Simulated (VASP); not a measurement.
# Si3BTe2 (P4/mmm) in VASP: a series of runs

Runs on Si3BTe2. Level: PBE. Tasks: single point, relaxation of cell and atoms.

All numbers are computed with VASP 6.6.1; they aren't measurements. Logs are shortened: lines on timing, memory, paths and dates and some standing lists are left out, and cuts for length are marked.

## Step 1: The cell of the first run

Symmetry: P4/mmm, No. 123, tetragonal system. The conventional cell has a = 2.991 Å, b = 2.991 Å, c = 13.384 Å, α = 90.00°, β = 90.00°, γ = 90.00°. Si (site symmetry 4mm) has 5 Si at 2.35 to 2.99 Å and 4 B at 2.42 Å within 3.1 Å. Within 3.9 Å of Si (site symmetry 4/mmm) lie 4 Si at 2.99 Å and 8 Te at 3.17 Å. B (site symmetry 4/mmm) has 8 Si at 2.42 Å and 4 B at 2.99 Å within 3.2 Å. Within 3.9 Å of Te (site symmetry 4mm) lie 4 Te at 2.99 Å and 8 Si at 3.17 to 3.80 Å.

The cell was generated, and may not be a known phase.

## Step 2: Single point, PBE

Input file INCAR:

```
SYSTEM = Si3BTe2
  ALGO = Fast
  EDIFF = 1E-7
  ENCUT = 520
  GGA = PE
  ISIF = 2
  ISMEAR = 0
  LASPH = .TRUE.
  LCHARG = .FALSE.
  LREAL = .FALSE.
  LWAVE = .FALSE.
  NBANDS = 22
  NELM = 80
  PREC = Accurate
  SIGMA = 0.1
```

Input file KPOINTS:

```
k-points
0
G
  12 12 4
  0 0 0
```

Input file POSCAR:

```
Si3BTe2
1.0
    2.9911325764      0.0000000000      0.0000000000
    0.0000000000      2.9911325764      0.0000000000
    0.0000000000      0.0000000000     13.3842160556
Si B Te
3 1 2
Direct
    0.5000000000      0.5000000000      0.0879207868
    0.5000000000      0.5000000000      0.5000000000
    0.5000000000      0.5000000000      0.9120792132
    0.0000000000      0.0000000000      0.0000000000
    0.0000000000      0.0000000000      0.3234814941
    0.0000000000      0.0000000000      0.6765185059
```

Potentials or basis: VASP PAW PBE potentials, release 64 (Si, B, Te).

Launch:

```sh
> cat potpaw_PBE.64/Si/POTCAR potpaw_PBE.64/B/POTCAR potpaw_PBE.64/Te/POTCAR > POTCAR
> mpirun -np 1 vasp_std > vasp.out
```

OUTCAR:

```text
SYSTEM = Si3BTe2
   EDIFF = 1E-7
   ENCUT = 520
   GGA = PE
   ISIF = 2
   ISMEAR = 0
   LASPH = .TRUE.
   LREAL = .FALSE.
   NELM = 80
   PREC = Accurate

 ion  position               nearest neighbor table
   1  0.500  0.500  0.088-   3 2.35   4 2.42   4 2.42   4 2.42   4 2.42
   2  0.500  0.500  0.500-   5 3.17   6 3.17   5 3.17   6 3.17   5 3.17   6 3.17   5 3.17   6 3.17

   3  0.500  0.500  0.912-   1 2.35   4 2.42   4 2.42   4 2.42   4 2.42
   4  0.000  0.000  0.000-   1 2.42   3 2.42   1 2.42   3 2.42   1 2.42   3 2.42   1 2.42   3 2.42

   5  0.000  0.000  0.323-   2 3.17   2 3.17   2 3.17   2 3.17
   6  0.000  0.000  0.677-   2 3.17   2 3.17   2 3.17   2 3.17

  LATTYP: Found a simple tetragonal cell.
 ALAT       =     2.9911325764
 C/A-ratio  =     4.4746315029

  Lattice vectors:

 A1 = (   2.9911325764,   0.0000000000,   0.0000000000)
 A2 = (   0.0000000000,   2.9911325764,   0.0000000000)
 A3 = (   0.0000000000,   0.0000000000,  13.3842160556)

Analysis of symmetry for initial positions (statically):
=====================================================================
 Subroutine PRICEL returns:
 Original cell was already a primitive cell.

 Routine SETGRP: Setting up the symmetry group for a
 simple tetragonal supercell.

 Subroutine GETGRP returns: Found 16 space group operations
 (whereof 16 operations were pure point group operations)
 out of a pool of 16 trial point group operations.

The static configuration has the point symmetry D_4h.

Analysis of symmetry for dynamics (positions and initial velocities):
=====================================================================
 Subroutine PRICEL returns:
 Original cell was already a primitive cell.

 Routine SETGRP: Setting up the symmetry group for a
 simple tetragonal supercell.

 Subroutine GETGRP returns: Found 16 space group operations
 (whereof 16 operations were pure point group operations)
 out of a pool of 16 trial point group operations.

The dynamic configuration has the point symmetry D_4h.

 Subroutine INISYM returns: Found 16 space group operations
 (whereof 16 operations are pure point group operations),
 and found     1 'primitive' translations

----------------------------------------------------------------------------------------

                                     Primitive cell

  volume of cell :     119.7469

[... 99 lines left out ...]
   NSW    =      0    number of steps for IOM
   IBRION =     -1    ionic relax: 0-MD 1-quasi-New 2-CG
   NFREE  =      0    steps in history (QN), initial steepest desc. (CG)
   ISIF   =      2    stress and relaxation
   ISYM   =      2    0-nonsym 1-usesym 2-fastsym
   POTIM  = 0.5000    time-step for ionic-motion
   TEBEG  =    0.0;   TEEND  =   0.0 temperature during run
   PSTRESS=    0.0 pullay stress
   NELECT =      27.0000    total number of electrons
   NUPDOWN=      -1.0000    fix difference up-down
   EMIN   =  10.00;   EMAX   =-10.00  energy-range for DOS
   EFERMI =   0.00;   METHOD = LEGACY
   ISMEAR =     0;   SIGMA  =   0.10  broadening in eV -4-tet -1-fermi 0-gaus
   EFERMI_NEDOS =   21; number of points for ismear=-14 and -15
   IALGO  =     68    algorithm
   IMIX   =      4    mixing-type and parameters
     AMIX     =   0.40;   BMIX     =  1.00
     AMIX_MAG =   1.60;   BMIX_MAG =  1.00
  volume/ion in A,a.u.               =      19.96       134.68
  Fermi-wavevector in a.u.,A,eV,Ry     =   0.996417  1.882956 13.508514  0.992848
  Thomas-Fermi vector in A             =   2.128504
   LORBIT       =      0    0 simple, 1 ext, 2 COOP (PROOUT), +10 PAW based schemes
   GGA     = PE    functional components
   LHFCALC =     F    Hartree Fock is set to
   AEXX    =    0.0000 exact exchange contribution
   IVDW    =     0    specifies the selected vdW correction
   LEPSILON=     F    determine dielectric tensor
   LRPA    =     F    only Hartree local field effects (RPA)
 non-spin polarized calculation
 RMM-DIIS sequential band-by-band and
 Gauss-broadening in eV      SIGMA  =   0.10
  energy-cutoff  :      520.00
  volume of cell :      119.75
 maximum number of plane-waves:      3260
 NGX is ok and might be reduce to    24
   NGX = 11   NGY = 11   NGZ = 49

 number of electron      26.9999999 magnetization

 Free energy of the ion-electron system (eV)
  ---------------------------------------------------
  ext. energy  EPLUGINS =         0.00000000
  ---------------------------------------------------
  free energy    TOTEN  =       -24.36969409 eV

  energy without entropy =      -24.35536985  energy(sigma->0) =      -24.36253197

 E-fermi :   7.5148     XC(G=0): -10.1742

 val. band max:        7.5097760906   @ k =   0.1667   0.1667   0.0000
 cond. band min:       7.5252751983   @ k =   0.2500   0.1667   0.5000
 fundamental gap:      0.0154991077
 Fermi energy:         7.5148149987

 k-point     1 :       0.0000    0.0000    0.0000
  band No.  band energies     occupation
      1      -6.9613      2.00000
      2      -6.6092      2.00000
      3      -5.5440      2.00000
      4      -1.9579      2.00000
      5      -1.1187      2.00000
      6       2.3348      2.00000
[... 589 lines left out ...]
     21      10.7873      0.00000
     22      11.4227      0.00000

 [... further k-points ...]

------------------------ aborting loop because EDIFF is reached ----------------------------------------

  FORCE on cell =-STRESS in cart. coord.  units (eV):
  Direction    XX          YY          ZZ          XY          YZ          ZX
  --------------------------------------------------------------------------------------
  -------------------------------------------------------------------------------------
  Total       -0.0258569     -0.0258569     -0.0019961      0.0000000      0.0000000      0.0000000
  in kB       -0.3459581     -0.3459581     -0.0267076      0.0000000      0.0000000      0.0000000
  external PRESSURE =      -0.2395413 kB  Pullay stress =       0.0000000 kB

 VOLUME and BASIS-vectors are now :
 -----------------------------------------------------------------------------
  energy-cutoff  :      520.00
  volume of cell :      119.75
      direct lattice vectors                 reciprocal lattice vectors
     2.991132576  0.000000000  0.000000000     0.334321524  0.000000000  0.000000000
     0.000000000  2.991132576  0.000000000     0.000000000  0.334321524  0.000000000
     0.000000000  0.000000000 13.384216056     0.000000000  0.000000000  0.074714873

 POSITION                                       TOTAL-FORCE (eV/Angst)
 -----------------------------------------------------------------------------------
      1.49557      1.49557      1.17675         0.000000     -0.000000     -0.008876
      1.49557      1.49557      6.69211         0.000000      0.000000      0.000000
      1.49557      1.49557     12.20747         0.000000     -0.000000      0.008876
      0.00000      0.00000      0.00000         0.000000      0.000000      0.000000
      0.00000      0.00000      4.32955         0.000000      0.000000     -0.000086
      0.00000      0.00000      9.05467         0.000000      0.000000      0.000086
 -----------------------------------------------------------------------------------
    total drift:                               -0.000000      0.000000      0.000000

  FREE ENERGIE OF THE ION-ELECTRON SYSTEM (eV)
  ---------------------------------------------------
  free  energy   TOTEN  =       -24.3696940895 eV

  energy  without entropy=      -24.3553698543  energy(sigma->0) =      -24.36253197
```

OSZICAR:

```text
N       E                     dE             d eps       ncg     rms          rms(c)
DAV:   1     0.768659680857E+02    0.76866E+02   -0.10280E+04  3696   0.101E+03
DAV:   2    -0.203688120867E+02   -0.97235E+02   -0.92222E+02  4708   0.151E+02
DAV:   3    -0.263898030507E+02   -0.60210E+01   -0.58462E+01  4746   0.356E+01
DAV:   4    -0.265047412674E+02   -0.11494E+00   -0.11457E+00  4486   0.555E+00
DAV:   5    -0.265072539904E+02   -0.25127E-02   -0.25122E-02  4878   0.841E-01    0.119E+01
RMM:   6    -0.278121761808E+02   -0.13049E+01   -0.39379E+00  4009   0.457E+00    0.139E+01
RMM:   7    -0.244221416979E+02    0.33900E+01   -0.12420E+00  3746   0.341E+00    0.780E+00
RMM:   8    -0.244130115841E+02    0.91301E-02   -0.19625E-01  3859   0.177E+00    0.274E+00
RMM:   9    -0.243774783389E+02    0.35533E-01   -0.34923E-02  4090   0.733E-01    0.364E-01
RMM:  10    -0.243699318617E+02    0.75465E-02   -0.13366E-02  4110   0.370E-01    0.196E-01
RMM:  11    -0.243697028094E+02    0.22905E-03   -0.32819E-03  4255   0.231E-01    0.672E-02
RMM:  12    -0.243697406802E+02   -0.37871E-04   -0.64535E-04  4288   0.110E-01    0.522E-02
RMM:  13    -0.243696967921E+02    0.43888E-04   -0.10923E-04  4297   0.531E-02    0.220E-02
RMM:  14    -0.243696961550E+02    0.63705E-06   -0.24423E-05  4479   0.244E-02    0.733E-03
RMM:  15    -0.243696944462E+02    0.17088E-05   -0.38159E-06  4381   0.103E-02    0.330E-03
RMM:  16    -0.243696940922E+02    0.35403E-06   -0.14267E-06  4096   0.541E-03    0.941E-04
RMM:  17    -0.243696940895E+02    0.27133E-08   -0.21452E-07  3181   0.222E-03
   1 F= -.24369694E+02 E0= -.24362532E+02  d E =-.143242E-01
```

Wall time 4.9 min (1 thread of Oxide Virtual Turin-like, shared host); peak memory 0.33 GiB.

What came out:

```yaml
Free_energy: -24.3697 eV
Pressure: 0.0 GPa
Largest_force: 0.009 eV/Å
Band_gap_on_the_k_mesh: zero (an odd number of electrons rules out a gap without spin polarisation)
```

Forces on the atoms (eV/Å):
```
Si   0.000  0.000 -0.009
Si   0.000  0.000  0.000
Si   0.000  0.000  0.009
B    0.000  0.000  0.000
Te   0.000  0.000  0.000
Te   0.000  0.000  0.000
```

Caveat: spin-orbit coupling is left out, which moves the levels of the heavy elements; an odd number of electrons without spin polarisation forces a metal; a magnetic or distorted state may lie lower.

## Step 3: Single point, PBE

Input file INCAR:

```
  PREC = Accurate
  ENCUT = 520
  EDIFF = 1E-7
  ISMEAR = 0
  SIGMA = 0.1
  LREAL = F
  LASPH = T
  NELM = 100
  ALGO = Fast
  ISIF = 2
  LWAVE = F
  LCHARG = F
  GGA = PE
  NBANDS = 22
```

Input file KPOINTS:

```
Automatic mesh
0
Gamma
  12 12 4
```

POSCAR is that of step 2.

Potentials or basis: VASP PAW PBE potentials, release 64 (Si, B, Te).

Launch:

```sh
> cat potpaw_PBE.64/Si/POTCAR potpaw_PBE.64/B/POTCAR potpaw_PBE.64/Te/POTCAR > POTCAR
> mpirun -np 1 vasp_std > vasp.out
```

Wall time 4.6 min (1 thread of Oxide Virtual Turin-like, shared host); peak memory 0.34 GiB.

Results (log left out):

| Quantity | Value |
| --- | --- |
| Free energy | -24.3697 eV |
| Pressure | 0.0 GPa |
| Largest force | 0.009 eV/Å |
| Band gap on the k mesh | zero (an odd number of electrons rules out a gap without spin polarisation) |

Forces on the atoms (eV/Å):
```
Si   0.000  0.000 -0.009
Si   0.000  0.000  0.000
Si   0.000  0.000  0.009
B    0.000  0.000  0.000
Te   0.000  0.000  0.000
Te   0.000  0.000  0.000
```

Levels at points of the mesh, in eV from the Fermi level:
```tsv
k point	band 11	band 12	band 13	band 14	band 15	band 16
(0.00, 0.00, 0.00)	0.78	1.84	1.84	2.37	2.37	2.64
(0.50, 0.00, 0.00)	-2.13	-1.27	0.29	0.31	2.59	3.35
(0.50, 0.50, 0.00)	-4.56	-2.08	-1.20	-1.20	-1.03	-0.53
(0.00, 0.00, 0.50)	1.83	1.83	2.08	2.39	2.39	2.64
(0.50, 0.00, 0.50)	-2.54	-1.68	0.85	0.92	2.57	2.59
(0.50, 0.50, 0.50)	-4.56	-2.07	-1.30	-1.30	-1.18	-0.40
```

Caveat: spin-orbit coupling is left out, which moves the levels of the heavy elements; an odd number of electrons without spin polarisation forces a metal; a magnetic or distorted state may lie lower.

## Step 4: Relaxation of cell and atoms, PBE

This run uses another cell than the first one, of 24.59 Å³/atom.

Input file INCAR:

```
SYSTEM = Si3BTe2
PREC     = Accurate       ! precision mode
ENCUT    = 600            ! plane-wave cutoff, eV
EDIFF    = 1E-6           ! SCF threshold, eV
ISMEAR   = 0              ! smearing method
SIGMA    = 0.1            ! smearing width, eV
LREAL    = .False.        ! projectors in reciprocal space
LASPH    = .True.         ! aspherical terms in the spheres
NELM     = 100            ! most SCF steps
ALGO     = Normal         ! electronic algorithm
ISIF     = 3              ! what is computed and relaxed
LWAVE    = .False.        ! write WAVECAR
LCHARG   = .False.        ! write CHGCAR
GGA      = PE             ! functional
IBRION   = 2              ! ionic algorithm
NSW      = 90             ! ionic steps
EDIFFG   = -0.04          ! ionic threshold
```

Input file KPOINTS:

```
regular mesh
0
Gamma
  6 6 2
  0 0 0
```

Input file POSCAR:

```
Si3BTe2
1.0
    3.5985582700      0.0000000000      0.0000000000
    0.0000000000      3.5985582700      0.0000000000
    0.0000000000      0.0000000000     11.3948840700
Si B Te
3 1 2
Direct
    0.5000000000      0.5000000000      0.1787200000
    0.5000000000      0.5000000000      0.5000000000
    0.5000000000      0.5000000000      0.8212800000
    0.0000000000      0.0000000000      0.0000000000
    0.0000000000      0.0000000000      0.3334420000
    0.0000000000      0.0000000000      0.6665580000
```

Launch:

```sh
> cat potpaw_PBE.64/Si/POTCAR potpaw_PBE.64/B/POTCAR potpaw_PBE.64/Te/POTCAR > POTCAR
> mpirun -np 1 vasp_std > vasp.out
```

Run time: 24 min. Hardware: 1 thread of Oxide Virtual Turin-like, shared host; peak memory 0.3 GiB.

Results (log left out):

- Free energy: -23.7382 eV
- Relaxed volume: 18.20 Å³/atom
- Relaxed cell: a = 3.331 Å, b = 3.331 Å, c = 9.842 Å, α = 90.00°, β = 90.00°, γ = 90.00°
- Space group after relaxing (to 0.1 Å): P4/mmm (No. 123)
- Energy gained by relaxing: 441.2 meV/atom
- Ionic steps: 29
- Pressure after relaxing: -0.1 GPa
- Largest force after relaxing: 0.007 eV/Å

Forces on the atoms (eV/Å):
```
Si   0.000  0.000 -0.005
Si   0.000  0.000  0.000
Si   0.000  0.000  0.005
B    0.000  0.000  0.000
Te   0.000  0.000 -0.007
Te   0.000  0.000  0.007
```

Stress tensor (GPa, compression positive):
```
-0.21  0.00  0.00
 0.00 -0.21  0.00
 0.00  0.00  0.19
```

Step by step:
```
step  energy change (eV)  largest force (eV/Å)  pressure (GPa)  volume (Å³)
   1              0.0000                0.3217           -7.37       147.56
   2             -0.7709                0.9544           -1.55       124.66
   3             -0.8100                1.1433            0.66       119.54
   4             -1.0307                1.1700            0.62       117.62
   5             -1.7057                1.5137            0.84       111.63
   6              0.1931               11.0027           20.80        98.56
   7             -1.6297                1.5400            2.01       110.39
   8             -2.0749                0.9565            5.07       104.62
   9             -2.1911                0.5490            2.37       108.99
  10             -2.1960                0.2609            2.68       108.26
  11             -2.3086                0.2662           -0.41       111.93
  12             -2.3262                0.4597           -1.95       114.02
  13             -2.3822                0.5368           -1.53       113.07
  14             -2.5640                0.7414           -0.69       109.93
  15             -2.5056                0.6556            5.29       102.47
  16             -2.5735                0.6362            1.34       106.51
  17             -2.5965                0.6126            0.39       107.85
  18             -2.5975                0.5482           -0.14       108.91
  19             -2.6028                0.5760            0.16       108.35
  20             -2.6285                0.1985            0.57       108.08
  21             -2.6298                0.1756            0.47       108.13
  22             -2.6342                0.1365           -0.32       109.22
  23             -2.6344                0.1302           -0.47       109.43
  24             -2.6384                0.1033           -0.29       109.15
  25             -2.6433                0.0446            0.41       108.31
  26             -2.6452                0.0871            0.20       108.61
  27             -2.6456                0.1369            0.07       108.81
  28             -2.6468                0.0630           -0.02       109.04
  29             -2.6470                0.0066           -0.08       109.20
```

Final structure:
```xyz
6
Lattice="3.3310 0.0000 0.0000 0.0000 3.3310 0.0000 0.0000 0.0000 9.8417" Properties=species:S:1:pos:R:3 pbc="T T T"
Si    1.6655    1.6655    1.1409
Si    1.6655    1.6655    4.9209
Si    1.6655    1.6655    8.7008
B     3.3310    0.0000    9.8417
Te    0.0000    0.0000    3.1372
Te    0.0000    0.0000    6.7046
```

Levels at points of the mesh, in eV from the Fermi level:
| k point | band 9 | band 10 | band 11 | band 12 | band 13 | band 14 | band 15 | band 16 | band 17 |
| --- | --- | --- | --- | --- | --- | --- | --- | --- | --- |
| (0.00, 0.00, 0.00) | -1.36 | -0.58 | -0.53 | -0.53 | -0.26 | -0.26 | 1.16 | 2.35 | 3.00 |
| (0.50, 0.00, 0.00) | -3.96 | -3.94 | 0.66 | 1.13 | 1.53 | 1.66 | 1.89 | 2.08 | 2.46 |
| (0.50, 0.50, 0.00) | -5.09 | -4.75 | -4.75 | -4.41 | -2.22 | -1.95 | -1.13 | -0.55 | -0.10 |
| (0.00, 0.00, 0.50) | -1.35 | -1.35 | -0.92 | 0.16 | 0.53 | 0.53 | 1.07 | 2.04 | 2.87 |
| (0.50, 0.00, 0.50) | -1.70 | -1.38 | -1.04 | -0.76 | 0.85 | 1.07 | 2.14 | 2.21 | 2.63 |
| (0.50, 0.50, 0.50) | -5.12 | -3.99 | -3.83 | -3.83 | -3.59 | -2.31 | -1.78 | -1.78 | 0.13 |

Caveat: the volume moved by over 15 % at a fixed basis, so the end points are rough; the highest band isn't always empty, so the run may have too few bands; spin-orbit coupling is left out, which moves the levels of the heavy elements.

The «fundamental gap» in VASP's log is the distance between the sampled levels on either side of the Fermi energy, which even a metal has on a finite mesh.

Refining the calculation:

The output of one of the VASP runs behind these results (Si3BTe2, PBE, 6×6×2 mesh) holds a warning:

```
Your highest band is occupied at some k-points! Unless you are
performing a calculation for an insulator or semiconductor, without
unoccupied bands, you have included TOO FEW BANDS!! Please increase
the parameter NBANDS in file INCAR to ensure that the highest band
is unoccupied at all k-points. It is always recommended to include
a few unoccupied bands to accelerate the convergence of
molecular-dynamics runs (even for insulators or semiconductors),
since the presence of unoccupied bands improves wavefunction
prediction and helps to suppress 'band-crossings'.
```

With 17 bands the highest one wasn't always empty. A run without an empty band can't tell whether further states should be occupied, and if they should, its results are off.

So the calculation was run again with this line in the INCAR, all else as before:

```
NBANDS = 24
```

The warning no longer appears.

|  | first run | second run |
| --- | --- | --- |
| energy per atom, σ → 0 (eV) | -3.9555 | -4.0511 |
| relaxed volume per atom (Å³) | 18.20 | 19.39 |
| relaxed length of the first cell vector (Å) | 3.331 | 3.019 |
| relaxed length of the third cell vector (Å) | 9.842 | 12.761 |

The two relaxations end in noticeably different cells, so the difference may come largely from reaching another minimum, and not from the setting alone. The second run's values belong to that other cell.

Both runs used VASP 6.6.1, the later one in a build with local bug fixes that don't change this comparison. The second took 40 min on one core of an Intel Xeon Platinum 8375C, on a shared host.
